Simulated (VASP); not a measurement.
# ZrS (Fm-3m) in VASP: notebook, part 4 of 4

VASP 6.6.1.

### Step 6. Single point, PBEsol

INCAR reads:

```
SYSTEM = ZrS
ALGO     = Normal         ! electronic algorithm
EDIFF    = 1E-6           ! SCF threshold, eV
ENCUT    = 520            ! plane-wave cutoff, eV
GGA      = PS             ! functional
ISIF     = 2              ! what is computed and relaxed
ISMEAR   = 0              ! smearing method
LASPH    = .True.         ! aspherical terms in the spheres
LCHARG   = .False.        ! write CHGCAR
LREAL    = .False.        ! projectors in reciprocal space
LWAVE    = .False.        ! write WAVECAR
NBANDS   = 16             ! bands
NELM     = 60             ! most SCF steps
PREC     = Accurate       ! precision mode
SIGMA    = 0.1            ! smearing width, eV
```

KPOINTS reads:

```
k-points
0
Gamma
  14 14 14
  0 0 0
```

POSCAR reads:

```
ZrS
1.0
    0.0000000000      2.6250000000      2.6250000000
    2.6250000000      0.0000000000      2.6250000000
    2.6250000000      2.6250000000      0.0000000000
Zr S
1 1
Direct
    0.0000000000      0.0000000000      0.0000000000
    0.5000000000      0.5000000000      0.5000000000
```

Potentials or basis: VASP PAW PBE potentials, release 64 (Zr_sv, S).

Launch:

```
$ cat potpaw_PBE.64/Zr_sv/POTCAR potpaw_PBE.64/S/POTCAR > POTCAR
$ mpirun -np 1 vasp_std > vasp.out
```

OUTCAR:

```text
SYSTEM = ZrS
   EDIFF = 1E-6
   ENCUT = 520
   GGA = PS
   ISIF = 2
   ISMEAR = 0
   LASPH = .True.
   LREAL = .False.
   NELM = 60
   PREC = Accurate

 ion  position               nearest neighbor table
   1  0.000  0.000  0.000-   2 2.62   2 2.62   2 2.62   2 2.62   2 2.62   2 2.62
   2  0.500  0.500  0.500-   1 2.62   1 2.62   1 2.62   1 2.62   1 2.62   1 2.62

  LATTYP: Found a face centered cubic cell.
 ALAT       =     5.2500000000

  Lattice vectors:

 A1 = (   0.0000000000,   2.6250000000,   2.6250000000)
 A2 = (   2.6250000000,   0.0000000000,   2.6250000000)
 A3 = (   2.6250000000,   2.6250000000,   0.0000000000)

Analysis of symmetry for initial positions (statically):
=====================================================================
 Subroutine PRICEL returns:
 Original cell was already a primitive cell.

 Routine SETGRP: Setting up the symmetry group for a
 face centered cubic supercell.

 Subroutine GETGRP returns: Found 48 space group operations
 (whereof 48 operations were pure point group operations)
 out of a pool of 48 trial point group operations.

The static configuration has the point symmetry O_h .

Analysis of symmetry for dynamics (positions and initial velocities):
=====================================================================
 Subroutine PRICEL returns:
 Original cell was already a primitive cell.

 Routine SETGRP: Setting up the symmetry group for a
 face centered cubic supercell.

 Subroutine GETGRP returns: Found 48 space group operations
 (whereof 48 operations were pure point group operations)
 out of a pool of 48 trial point group operations.

The dynamic configuration has the point symmetry O_h .

 Subroutine INISYM returns: Found 48 space group operations
 (whereof 48 operations are pure point group operations),
 and found     1 'primitive' translations

----------------------------------------------------------------------------------------

                                     Primitive cell

  volume of cell :      36.1758

  direct lattice vectors                    reciprocal lattice vectors
     0.000000000  2.625000000  2.625000000    -0.190476190  0.190476190  0.190476190
     2.625000000  0.000000000  2.625000000     0.190476190 -0.190476190  0.190476190
     2.625000000  2.625000000  0.000000000     0.190476190  0.190476190 -0.190476190

  length of vectors
     3.712310601  3.712310601  3.712310601     0.329914440  0.329914440  0.329914440

  position of ions in fractional coordinates (direct lattice)
     0.000000000  0.000000000  0.000000000
     0.500000000  0.500000000  0.500000000

  ion indices of the primitive-cell ions
   primitive index   ion index
                 1           1
                 2           2

----------------------------------------------------------------------------------------

 KPOINTS: k-points

Automatic generation of k-mesh.
 Grid dimensions read from file:
 generate k-points for:   14   14   14

 Generating k-lattice:

  Cartesian coordinates                     Fractional coordinates (reciprocal lattice)
    -0.013605442  0.013605442  0.013605442     0.071428571  0.000000000  0.000000000
     0.013605442 -0.013605442  0.013605442     0.000000000  0.071428571  0.000000000
     0.013605442  0.013605442 -0.013605442     0.000000000  0.000000000  0.071428571

  Length of vectors
     0.023565317  0.023565317  0.023565317

  Shift w.r.t. Gamma in fractional coordinates (k-lattice)
     0.000000000  0.000000000  0.000000000

 Subroutine IBZKPT returns following result:
 ===========================================

 Found    104 irreducible k-points:

 Following reciprocal coordinates:
            Coordinates               Weight
  0.000000  0.000000  0.000000      1.000000
  0.071429  0.000000  0.000000      8.000000
  0.142857  0.000000  0.000000      8.000000
  0.214286  0.000000  0.000000      8.000000
  0.285714  0.000000  0.000000      8.000000
  0.357143  0.000000  0.000000      8.000000
[... 16 lines left out ...]
  0.214286  0.142857  0.000000     24.000000
  0.285714  0.142857  0.000000     24.000000
 [... further k-points ...]
   k-points           NKPTS =    104   k-points in BZ     NKDIM =    104   number of bands    NBANDS=     16
   number of dos      NEDOS =    301   number of ions     NIONS =      2
   total plane-waves  NPLWV =  21952
   dimension x,y,z NGX =    28 NGY =   28 NGZ =   28
   dimension x,y,z NGXF=    56 NGYF=   56 NGZF=   56
   ions per type =               1   1
   NGX,Y,Z   is equivalent  to a cutoff of  12.54, 12.54, 12.54 a.u.
   NGXF,Y,Z  is equivalent  to a cutoff of  25.08, 25.08, 25.08 a.u.
 SYSTEM =  ZrS
   PREC   = accura    normal or accurate (medium, high low for compatibility)
   ISTART =      0    job   : 0-new  1-cont  2-samecut
   ICHARG =      2    charge: 1-file 2-atom 10-const
   ISPIN  =      1    spin polarized calculation?
   LNONCOLLINEAR =      F non collinear calculations
   LSORBIT =      F    spin-orbit coupling
   LASPH  =      T    aspherical Exc in radial PAW
   ENCUT  =  520.0 eV  38.22 Ry    6.18 a.u.   6.90  6.90  6.90*2*pi/ulx,y,z
   NELM   =     60;   NELMIN=  2; NELMDL= -5     # of ELM steps
   EDIFF  = 0.1E-05   stopping-criterion for ELM
   LREAL  =      F    real-space projection
   EDIFFG = 0.1E-04   stopping-criterion for IOM
   NSW    =      0    number of steps for IOM
   IBRION =     -1    ionic relax: 0-MD 1-quasi-New 2-CG
   NFREE  =      0    steps in history (QN), initial steepest desc. (CG)
   ISIF   =      2    stress and relaxation
   ISYM   =      2    0-nonsym 1-usesym 2-fastsym
   POTIM  = 0.5000    time-step for ionic-motion
   TEBEG  =    0.0;   TEEND  =   0.0 temperature during run
   PSTRESS=    0.0 pullay stress
   NELECT =      18.0000    total number of electrons
   NUPDOWN=      -1.0000    fix difference up-down
   EMIN   =  10.00;   EMAX   =-10.00  energy-range for DOS
   EFERMI =   0.00;   METHOD = LEGACY
   ISMEAR =     0;   SIGMA  =   0.10  broadening in eV -4-tet -1-fermi 0-gaus
   EFERMI_NEDOS =   21; number of points for ismear=-14 and -15
   IALGO  =     38    algorithm
   IMIX   =      4    mixing-type and parameters
     AMIX     =   0.40;   BMIX     =  1.00
     AMIX_MAG =   1.60;   BMIX_MAG =  1.00
  volume/ion in A,a.u.               =      18.09       122.06
  Fermi-wavevector in a.u.,A,eV,Ry     =   1.297258  2.451462 22.896950  1.682878
  Thomas-Fermi vector in A             =   2.428662
   LORBIT       =      0    0 simple, 1 ext, 2 COOP (PROOUT), +10 PAW based schemes
   GGA     = PS    functional components
   LHFCALC =     F    Hartree Fock is set to
   AEXX    =    0.0000 exact exchange contribution
   IVDW    =     0    specifies the selected vdW correction
   LEPSILON=     F    determine dielectric tensor
   LRPA    =     F    only Hartree local field effects (RPA)
 non-spin polarized calculation
 Gauss-broadening in eV      SIGMA  =   0.10
  energy-cutoff  :      520.00
  volume of cell :       36.18
 maximum number of plane-waves:       990
   NGX = 13   NGY = 13   NGZ = 13

 number of electron      18.0000000 magnetization

 Free energy of the ion-electron system (eV)
  ---------------------------------------------------
  ext. energy  EPLUGINS =         0.00000000
  ---------------------------------------------------
  free energy    TOTEN  =       -16.47978698 eV

  energy without entropy =      -16.47211782  energy(sigma->0) =      -16.47595240

 E-fermi :  10.6132     XC(G=0): -11.4604

 val. band max:       10.6105705396   @ k =   0.2857   0.2143   0.0714
 cond. band min:      10.6201293420   @ k =  -0.2857   0.0714   0.0000
 fundamental gap:      0.0095588024
 Fermi energy:        10.6132481043

 k-point     1 :       0.0000    0.0000    0.0000
  band No.  band energies     occupation
      1     -39.2832      2.00000
      2     -17.2787      2.00000
      3     -17.2787      2.00000
      4     -17.2787      2.00000
      5      -5.2125      2.00000
      6       7.0926      2.00000
[... 8 lines left out ...]
     15      17.7251      0.00000
     16      22.9596      0.00000

 k-point     2 :       0.0714    0.0000    0.0000
  band No.  band energies     occupation
      1     -39.2819      2.00000
      2     -17.2968      2.00000
      3     -17.2802      2.00000
      4     -17.2802      2.00000
      5      -5.1473      2.00000
      6       6.6880      2.00000
[... 8 lines left out ...]
     15      17.9438      0.00000
     16      22.4838      0.00000
[... 387 lines left out ...]
      5      -4.7277      2.00000
      6       4.6437      2.00000
[... 8 lines left out ...]
     15      19.1972      0.00000
     16      20.3210      0.00000

 k-point    24 :       0.2857    0.1429    0.0000
  band No.  band energies     occupation
      1     -39.2677      2.00000
      2     -17.4492      2.00000
      3     -17.3178      2.00000
      4     -17.3120      2.00000
      5      -4.4830      2.00000
      6       4.1329      2.00000
[... 8 lines left out ...]
     15      18.7161      0.00000
     16      19.5762      0.00000

 [... further k-points ...]
[... 5 lines left out ...]
  --------------------------------------------------------------------------------------
  -------------------------------------------------------------------------------------
  Total       -1.4083086     -1.4083086     -1.4083086      0.0000000     -0.0000000      0.0000000
  in kB      -62.3721204    -62.3721204    -62.3721204      0.0000000     -0.0000000      0.0000000
  external PRESSURE =     -62.3721204 kB  Pullay stress =       0.0000000 kB

 VOLUME and BASIS-vectors are now :
 -----------------------------------------------------------------------------
  energy-cutoff  :      520.00
  volume of cell :       36.18
      direct lattice vectors                 reciprocal lattice vectors
     0.000000000  2.625000000  2.625000000    -0.190476190  0.190476190  0.190476190
     2.625000000  0.000000000  2.625000000     0.190476190 -0.190476190  0.190476190
     2.625000000  2.625000000  0.000000000     0.190476190  0.190476190 -0.190476190

 POSITION                                       TOTAL-FORCE (eV/Angst)
 -----------------------------------------------------------------------------------
      0.00000      0.00000      0.00000        -0.000000      0.000000      0.000000
      2.62500      2.62500      2.62500         0.000000      0.000000      0.000000
 -----------------------------------------------------------------------------------
    total drift:                                0.000000      0.000000      0.000000

  FREE ENERGIE OF THE ION-ELECTRON SYSTEM (eV)
  ---------------------------------------------------
  free  energy   TOTEN  =       -16.4797869770 eV

  energy  without entropy=      -16.4721178168  energy(sigma->0) =      -16.47595240
```

It took 70 s on 1 thread of AMD EPYC 7R43 (Zen 3), shared host; peak memory 0.16 GiB.

Results:

| Quantity | Value |
| --- | --- |
| Free energy | -16.4798 eV |
| Pressure | -6.2 GPa |
| Band gap on the k mesh | zero (band 9 reaches 12.07 eV, above the bottom of band 10 at 9.24 eV) |

Levels at points of the mesh, in eV from the Fermi level:
```csv
k point,band 5,band 6,band 7,band 8,band 9,band 10,band 11,band 12,band 13,band 14
"(0.00, 0.00, 0.00)",-15.83,-3.52,-3.52,-3.52,-1.37,-1.37,-1.37,-0.69,-0.69,1.79
"(0.50, 0.00, 0.00)",-14.27,-8.03,-5.97,-5.97,1.45,1.45,1.76,1.87,5.60,5.60
"(0.50, 0.50, 0.00)",-14.97,-6.26,-4.47,-4.47,-3.47,0.50,2.36,2.36,2.78,3.24
```

Caveat: the PAW data sets were made with another functional, which shifts forces and pressure a little.

### Step 7. The runs side by side

| task | cell | k mesh | cutoff (eV) | gap on the mesh (eV) | pressure (GPa) | relaxed volume (Å³/atom) |
| --- | --- | --- | --- | --- | --- | --- |
| relaxation of cell and atoms | relaxed from a = 3.712 Å, angles 60.0°, 2 atoms | 4 × 4 × 4 | 600 | - | 0.0 | 17.20 |
| relaxation of cell and atoms | relaxed from a = 3.712 Å, angles 60.0°, 2 atoms | 6 × 6 × 6 | 600 | - | -0.1 | 17.31 |
| relaxation of cell and atoms | relaxed from a = 3.712 Å, angles 60.0°, 2 atoms | 8 × 8 × 8 | 600 | - | -0.1 | 17.26 |
| single point | a = 3.653 Å, angles 60.0°, 2 atoms | 14 × 14 × 14 | 520 | none | 0.2 | - |
| single point | a = 3.712 Å, angles 60.0°, 2 atoms | 14 × 14 × 14 | 520 | none | -6.2 | - |

Alike in all rows: level PBEsol; potentials or basis VASP PAW PBE potentials, release 64 (Zr_sv, S); no spin polarisation; smearing gaussian 0.1 eV.

Caveats: some runs use coarse meshes; the PAW data sets were made with another functional, which shifts forces and pressure a little; the bands computed are all filled at some k points, so no gap is given (some runs).

Absolute energies hang on the potentials; compare differences alone.

The «fundamental gap» in VASP's log is the distance between the sampled levels on either side of the Fermi energy, which even a metal has on a finite mesh.

Follow-up:

The output of one of the VASP runs behind these results (ZrS, PBEsol, 4×4×4 mesh; its input isn't in this part, but step 7 uses its results) holds a warning:

```
Your highest band is occupied at some k-points! Unless you are
performing a calculation for an insulator or semiconductor, without
unoccupied bands, you have included TOO FEW BANDS!! Please increase
the parameter NBANDS in file INCAR to ensure that the highest band
is unoccupied at all k-points. It is always recommended to include
a few unoccupied bands to accelerate the convergence of
molecular-dynamics runs (even for insulators or semiconductors),
since the presence of unoccupied bands improves wavefunction
prediction and helps to suppress 'band-crossings'.
```

With 13 bands the highest one wasn't always empty. A run without an empty band can't tell whether further states should be occupied, and if they should, its results are off.

So the calculation was run again with this line in the INCAR, and nothing else changed:

```
NBANDS = 19
```

The warning no longer appears.

|  | first run | second run |
| --- | --- | --- |
| relaxed volume per atom (Å³) | 17.20 | 17.20 |

Here the values hardly move, which could only be known by checking.

Both runs used VASP 6.6.1, the later one in a build with local bug fixes. The second took 16 s on one core of an Intel Xeon 6975P-C, on a shared host.
